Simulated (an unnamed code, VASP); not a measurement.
# HfO2: VASP beside the unnamed code, part 3 of 3

Wanted: the spread between two codes on one cell, functional and k mesh. The cell is taken from a series of runs on this material, whose earlier steps may have relaxed, scaled, displaced or heated it; both programs get it as it stands.

VASP 6.6.1 and the unnamed code.

So far: Starting point; the unnamed code: zone-centre phonons, PBE, pair 1; VASP: zone-centre phonons, PBE, pair 1; Comparison.

**5. VASP: zone-centre phonons, PBE, pair 2**

Level of this step: PBE; plane waves and PAW (Hf_pv, O) (VASP).

Second derivatives magnify differences that forces hide, and they need a tight electronic threshold.

File INCAR:

```
SYSTEM = HfO2
PREC = Accurate
ENCUT = 600
EDIFF = 1E-08
NELM = 120
ISMEAR = 0
SIGMA = 0.01
LREAL = .FALSE.
ALGO = Normal
GGA = PE
NBANDS = 17
LASPH = .TRUE.
LORBIT = 11
LWAVE = .FALSE.
LCHARG = .FALSE.
ISIF = 2
LDIPOL = .TRUE.
IDIPOL = 3
DIPOL = 0.5 0.5 0.348
LVHAR = .TRUE.
IBRION = 8
GGA_COMPAT = .FALSE.
EFERMI = MIDGAP
NELMDL = -8
KPAR = 2
```

File POSCAR:

```
HfO2
1.0
    3.1181450886      0.0000000000      0.0000000000
   -1.5590725443      2.8354125024      0.0000000000
    0.0000000000      0.0000000000     28.7000000000
Hf O
1 2
Direct
    0.3324998899      0.6649997799      0.3484320557
    0.6670833884      0.3341667768      0.3886979232
    0.6670833884      0.3341667768      0.3081661882
```

File KPOINTS:

```
Automatic mesh
0
Gamma
12 12 1
0 0 0
```

The projector-augmented-wave data sets are Hf_pv and O (PBE family, release 64).

Launch:

```sh
$ mpirun -np 2 vasp_std
```

Numbers of over 12 decimals in the logs are rounded to 6 here.

Log:

```text
[... set-up lines as in an earlier step ...]
 entering main loop
       N       E                     dE             d eps       ncg     rms          rms(c)
DAV:   1     0.148850010857E+03    0.14885E+03   -0.10627E+04  1806   0.106E+03
DAV:   2    -0.117363322211E+02   -0.16059E+03   -0.15477E+03  2013   0.220E+02
DAV:   3    -0.334886046871E+02   -0.21752E+02   -0.21681E+02  1765   0.841E+01
DAV:   4    -0.338876369062E+02   -0.39903E+00   -0.39771E+00  2241   0.124E+01
[...]
DAV:  28    -0.280229827595E+02   -0.31635E-07    0.21248E-10  1461   0.578E-05    0.307E-05
DAV:  29    -0.280229827742E+02   -0.14664E-07    0.38924E-10  1118   0.385E-05    0.748E-06
DAV:  30    -0.280229827816E+02   -0.73785E-08    0.43657E-10  1075   0.236E-05
   1 F= -.28022983E+02 E0= -.28022983E+02  d E =0.000000E+00
 Linear response reoptimize wavefunctions to high precision
DAV:   1    -0.280229827849E+02   -0.33640E-08    0.45700E-10  1419   0.184E-05
DAV:   2    -0.280229827849E+02    0.12733E-10    0.46635E-10   947   0.296E-06
 Linear response DOF=           6
 Linear response progress:
[...]
RMM:  22    -0.361177954471E+00   -0.65670E-09   -0.19587E-07  2335   0.406E-05    0.264E-07
RMM:  23    -0.361177954408E+00    0.63340E-10   -0.13870E-07  1903   0.398E-05    0.165E-07
RMM:  24    -0.361177954114E+00    0.29448E-09   -0.19607E-07  2039   0.401E-05    0.823E-08
 first order change of Fermi-energy  -0.75358E+00
 force on displaced ion       2 direction 2 :  -0.000  -0.488   0.919
 Linear response progress:
  Degree of freedom:   6/  6
       N       E                     dE             d eps       ncg     rms          rms(c)
RMM:   1    -0.413039272325E+00   -0.41304E+00    0.22732E-01  3542   0.396E+00
RMM:   2    -0.388635800310E+00    0.24403E-01   -0.12134E-02  2372   0.749E-01    0.659E-01
RMM:   3    -0.389077119746E+00   -0.44132E-03   -0.68225E-03  2208   0.446E-01    0.432E-01
RMM:   4    -0.389107286436E+00   -0.30167E-04   -0.31715E-03  2220   0.311E-01    0.269E-01
[...]
RMM:  22    -0.389581143786E+00   -0.35803E-07   -0.16326E-08  2452   0.439E-05    0.633E-07
RMM:  23    -0.389581179616E+00   -0.35829E-07   -0.10250E-08  2485   0.430E-05    0.201E-07
RMM:  24    -0.389581186185E+00   -0.65697E-08   -0.31630E-09  2201   0.399E-05    0.148E-07
 first order change of Fermi-energy  -0.24652E+01
 force on displaced ion       2 direction 3 :   0.000   1.112 -18.287
 Linear response finished
```

OUTCAR, selected parts (step 5):

```text
  Total       -2.3927550     -4.6496397     -0.4148130      0.0000000      0.0000000      0.0000000
  in kB      -15.1082566    -29.3586049     -2.6191987      0.0000000      0.0000000      0.0000000
  external PRESSURE =     -15.6953534 kB  Pullay stress =       0.0000000 kB

 POSITION                                       TOTAL-FORCE (eV/Angst)
 -----------------------------------------------------------------------------------
     -0.00000      1.88555     10.00000         0.000000     -0.026211      0.000000
      1.55907      0.94750     11.15563        -0.000000      0.013105     -0.143856
      1.55907      0.94750      8.84437        -0.000000      0.013105      0.143856
 -----------------------------------------------------------------------------------
    total drift:                                0.000001      0.000561     -0.000089

[... 1 part as in an earlier step ...]

[... 1 further part left out ...]
```

**6. The unnamed code: zone-centre phonons, PBE, pair 2**

The same cell, functional and mesh now go to the unnamed code, which takes its cutoff from its data sets.

The cell is taken from a series of runs on this material, whose earlier steps may have relaxed, scaled, displaced or heated it; both programs get it as it stands.

File input.yaml:

```yaml
crystal:
  lattice:
    - [3.1181450886, 0.0, 0.0]
    - [-1.5590725443, 2.8354125024, 0.0]
    - [0.0, 0.0, 28.7]
  atoms:
    - { symbol: Hf, position: [0.3324998899, 0.6649997799, 0.3484320557] }
    - { symbol: O, position: [0.6670833884, 0.3341667768, 0.3886979232] }
    - { symbol: O, position: [0.6670833884, 0.3341667768, 0.3081661882] }
  periodic: [true, true, false]
kpoints:
  mp_grid: { grid: [12, 12, 1] }
hamiltonian:
  xc: pbe
  pseudopotentials: { kind: paw, paw: { folder: soft_1 } }
scf:
  occupations: { method: fixed }
output:
  eigenvalues: true
phonons:
  method: dfpt
```

Launch:

```sh
$ dft run input.yaml --threads 4 --pin off --max-ram 16384MiB --backend cpu --events-out ev --progress --plain --runs-dir out
```

Log:

```text
[...]
Crystal: 3 atoms, lattice volume = 253.743 Å³
Basis set: ecut = 420 eV, 4979 PW (Γ), exchange–correlation on 48×48×384 points (8 copies of the dense FFT grid, shifted against one another)
Bands: 23, of which v1, the nominal top of the filled ones, is band 19 counted from 1 (18 counted from 0)
Symmetry: 4 space group operations
[...]
k-point 2: bands = [... 15 lower, -10.6266, -10.0568, -9.9988, -7.9706, -4.6774, -2.8664, -2.3215, -1.7378]
  k-point 42: bands = [... 15 lower, -10.9971, -10.0761, -9.8635, -7.9665, -6.0645, -2.5932, -1.6217, -0.5270]
[...]
ASR residual: 1.082e-4 → 0.000e0 eV/Å²; symmetrization residual: 4.298e-6 eV/Å²
[...]
ASR residual per site (eV/Å²): 9.48e-5 1.08e-4 8.50e-5
  Γ frequencies (cm⁻¹): -253.99 -236.78 0.00 0.00 0.00 318.76 333.53 508.75 678.48
[...]
[key lines of the parts left out:]
SCF converged after 12 iterations
Free energy (F): -16860.105768 eV
Fermi energy:    -7.889119 eV
```

Elapsed: 68 s, on 4 threads of Arm Neoverse V2, shared host; peak memory 1.2 GiB.

**7. Differences**

What differs besides the data sets and the points named for the pairs above, as far as they apply: the data sets hold 38 valence electrons in the unnamed code (on its PAW soft_1 files) and 22 in VASP. Total energies have different zeros and are not compared.

Compared:

```
                              quantity  unnamed  VASP  difference
frequency 8 of the sorted lists (cm⁻¹)   508.8  462.6       +46.1
```

That frequency is where the two lists differ most. Here are all the zone-centre modes by rising frequency (cm⁻¹; imaginary ones negative). Three are rigid translations and should lie at zero:

```
program                                                          modes
 unnamed     -254.0, -236.8, 0.0, 0.0, 0.0, 318.8, 333.5, 508.8, 678.5
   VASP  -261.7, -242.4, -41.2, -0.1, -0.1, 312.3, 327.8, 462.6, 677.0
```

Not compared: the zone-centre modes one by one (VASP has an acoustic mode far from zero). Where the cell holds vacuum, a pressure given here is an average over it and none of the material.

**8. Results**

```
difference in frequency 8 of the sorted lists (zone-centre phonons, PBE, pair 1) : 46 cm⁻¹
difference in frequency 8 of the sorted lists (zone-centre phonons, PBE, pair 2) : 46 cm⁻¹
```

In words: The difference in frequency 8 of the sorted lists is 46 cm⁻¹ (zone-centre phonons, PBE, pair 1). The data sets hold unlike numbers of valence electrons (38 in the unnamed code and 22 in VASP), so part of the differences may come from the potentials. What causes the difference of the zone-centre phonons, PBE, pair 1 pair stays open here. What causes the difference of the zone-centre phonons, PBE, pair 2 pair stays open here. How closely two codes agree says nothing of how well the functional describes the real material.

**Going back: the dipole correction in a response run**

Step 3, named below, is in an earlier part.

The input of VASP's phonon run in step 3 combines linear response (IBRION = 8) with the dipole correction (LDIPOL). VASP doesn't warn of that, but in this version the combination can spoil the modes that move atoms along the normal. The modes show it: a free slab can be moved in any direction at no cost, so three of them must be zero, yet only two lie within 10 cm⁻¹ of zero.

The rerun leaves the dipole correction out. Changes to INCAR:

```diff
-LDIPOL = .TRUE.
-IDIPOL = 3
-DIPOL = 0.5 0.5 0.348
-LVHAR = .TRUE.
-KPAR = 2
+KPAR = 16
```

KPAR shares the k points among the ranks. The runs side by side:

| run | LDIPOL |
| --- | --- |
| first run | on |
| rerun | off |
| finite displacements | on |

The modes in cm⁻¹, with imaginary ones negative and each column sorted, so that a row need not be the same vibration throughout:

| no. | first run | rerun | finite displacements | unnamed code, unchanged |
| --- | --- | --- | --- | --- |
| 1 | -258.9 | -258.9 | -258.6 | -251.4 |
| 2 | -248.7 | -247.4 | -247.4 | -240.8 |
| 3 | -41.2 | -0.1 | 0.0 | 0.0 |
| 4 | -0.1 | -0.1 | 0.0 | 0.0 |
| 5 | -0.1 | 0.1 | 0.1 | 0.0 |
| 6 | 310.5 | 310.5 | 310.6 | 317.6 |
| 7 | 327.9 | 327.9 | 327.8 | 333.7 |
| 8 | 461.9 | 499.9 | 505.6 | 508.3 |
| 9 | 676.9 | 676.4 | 676.5 | 678.5 |

Finite displacements (IBRION = 6) are an independent check, and do work with the dipole correction. Row by row, the rerun and that check differ by at most 5.8 cm⁻¹. The first run was on 2 MPI ranks of AMD EPYC 7R43 (Zen 3), shared host. The new runs used another build of VASP 6.6.1, on 16 MPI ranks of AMD EPYC (Zen 4) in a virtual machine, shared host.

Other runs of this study shared this setting, and were rerun too (modes are numbered from the lowest):

| run | quantity | first | rerun |
| --- | --- | --- | --- |
| PBE phonon run, first cell vector 3.118 Å (step 5) | mode 3 (cm⁻¹) | -41.2 | -0.1 |
|  | mode 8 (cm⁻¹) | 462.6 | 500.5 |

Row by row, the first run and the rerun differ most at no. 3 (-41.2 against -0.1 cm⁻¹) and no. 8 (461.9 against 499.9 cm⁻¹). Row by row, the rerun and the unnamed code differ most at no. 1 (-258.9 against -251.4 cm⁻¹), no. 6 (310.5 against 317.6 cm⁻¹) and no. 8 (499.9 against 508.3 cm⁻¹). The new values replace the first ones. The other numbers above are still those of the first settings.

[Lines on the potential files, build, host, timing and source positions are cut from VASP's logs without a mark.]

[Logs are printed without paths, hosts, clocks, repeated set-up lines and the standing remarks that a program may print on its own settings, such as how far it seeks lower states.]

[Hosts, paths, dates, database ids (printed as entryN), source tags and the programs' standing remarks are cut or masked in the printed files.]

[VASP runs that did not converge can be left out without a line of their own.]
